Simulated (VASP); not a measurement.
MgCdO: single point with PBE

MgCdO:

```
Mg Cd O
1.0
     3.22665    0.00000    0.00000
     0.00000    3.22665    0.00000
     0.00000    0.00000    5.23354
Mg Cd O
1 1 1
Direct
  0.00000 0.00000 0.13735
  0.50000 0.50000 0.74558
  0.50000 0.50000 0.33059
```

```yaml
Program: VASP 6.6.1
Task: single point
Functional: PBE
Potentials_or_basis: VASP PAW PBE potentials, release 64 (Mg_sv, Cd_sv_GW, O)
Cutoff: 600 eV
k_mesh: 6 × 6 × 4
Occupations: gaussian, width 0.1 eV
Spin: no spin polarisation
Dipole_correction: no
Further_INCAR_settings: ALGO = Normal; EDIFF = 1e-06; NBANDS = 25
```

The pressure is -9.4 GPa, the largest force is 2.318 eV/Å and the band gap on the k mesh is zero (band 18 reaches 5.24 eV, above the bottom of band 19 at 2.56 eV).

Forces in eV/Å, atoms in the order of the input:
```
Mg   0.000  0.000  2.318
Cd   0.000  0.000 -0.603
O    0.000  0.000 -1.714
```

Stress tensor (GPa, compression positive):
```
-11.71   0.00   0.00
  0.00 -11.71   0.00
  0.00   0.00  -4.65
```

Levels at points of the mesh, in eV from the Fermi level:
| k point | band 15 | band 16 | band 17 | band 18 | band 19 | band 20 | band 21 | band 22 |
| --- | --- | --- | --- | --- | --- | --- | --- | --- |
| (0.00, 0.00, 0.00) | -5.45 | -4.03 | -1.48 | -1.48 | 3.45 | 4.00 | 8.29 | 8.49 |
| (0.50, 0.00, 0.00) | -4.32 | -3.11 | -1.82 | -1.27 | -0.47 | 4.55 | 6.72 | 7.74 |
| (0.50, 0.50, 0.00) | -3.23 | -3.23 | -2.54 | 2.02 | 2.02 | 2.21 | 2.99 | 6.84 |
| (0.00, 0.00, 0.50) | -6.66 | -1.40 | -1.40 | -1.01 | 0.25 | 7.23 | 8.10 | 8.10 |
| (0.50, 0.00, 0.50) | -3.83 | -3.62 | -1.68 | -1.21 | 0.50 | 3.93 | 5.05 | 10.01 |
| (0.50, 0.50, 0.50) | -2.90 | -2.90 | -2.44 | 1.19 | 1.19 | 3.50 | 3.52 | 5.02 |

It took 25 s on 1 thread of Intel(R) Xeon(R) 6975P-C (Granite Rapids), with other jobs on the host, peak memory 0.22 GiB.

Caveat: the cutoff is under 1.25 times the usual one of these potentials, so pressure, stress and relaxed cells hold a basis-set (Pulay) error; forces of over 1 eV/Å act on the atoms, so gaps and moduli don't describe the material at rest.

A second look at the settings:

There is a fault in the input of the VASP run above. ENCUT = 600 eV leaves little margin over the default cutoff (ENMAX) of the Mg_sv potential. An incomplete basis shows most in the stress, where it acts as a false pressure (Pulay stress), and so also in a relaxed cell. The usual choice for stresses is about 1.3 times the largest ENMAX.

So the calculation was run again with this line in the INCAR, and nothing else changed:

```
ENCUT = 650
```

|  | first run | second run |
| --- | --- | --- |
| pressure (GPa) | -9.36 | -9.22 |
| largest force on an atom (eV/Å) | 2.318 | 2.314 |

Here the values hardly move, which could only be known by checking.

Both runs used VASP 6.6.1, the later one in a build with local bug fixes that don't change this comparison. The second took 36 s on one core of an Intel Xeon 6975P-C, on a shared host.

Launch command:

```sh
cat potpaw_PBE.64/Mg_sv/POTCAR potpaw_PBE.64/Cd_sv_GW/POTCAR potpaw_PBE.64/O/POTCAR > POTCAR
mpirun -np 1 vasp_std > vasp.out
```
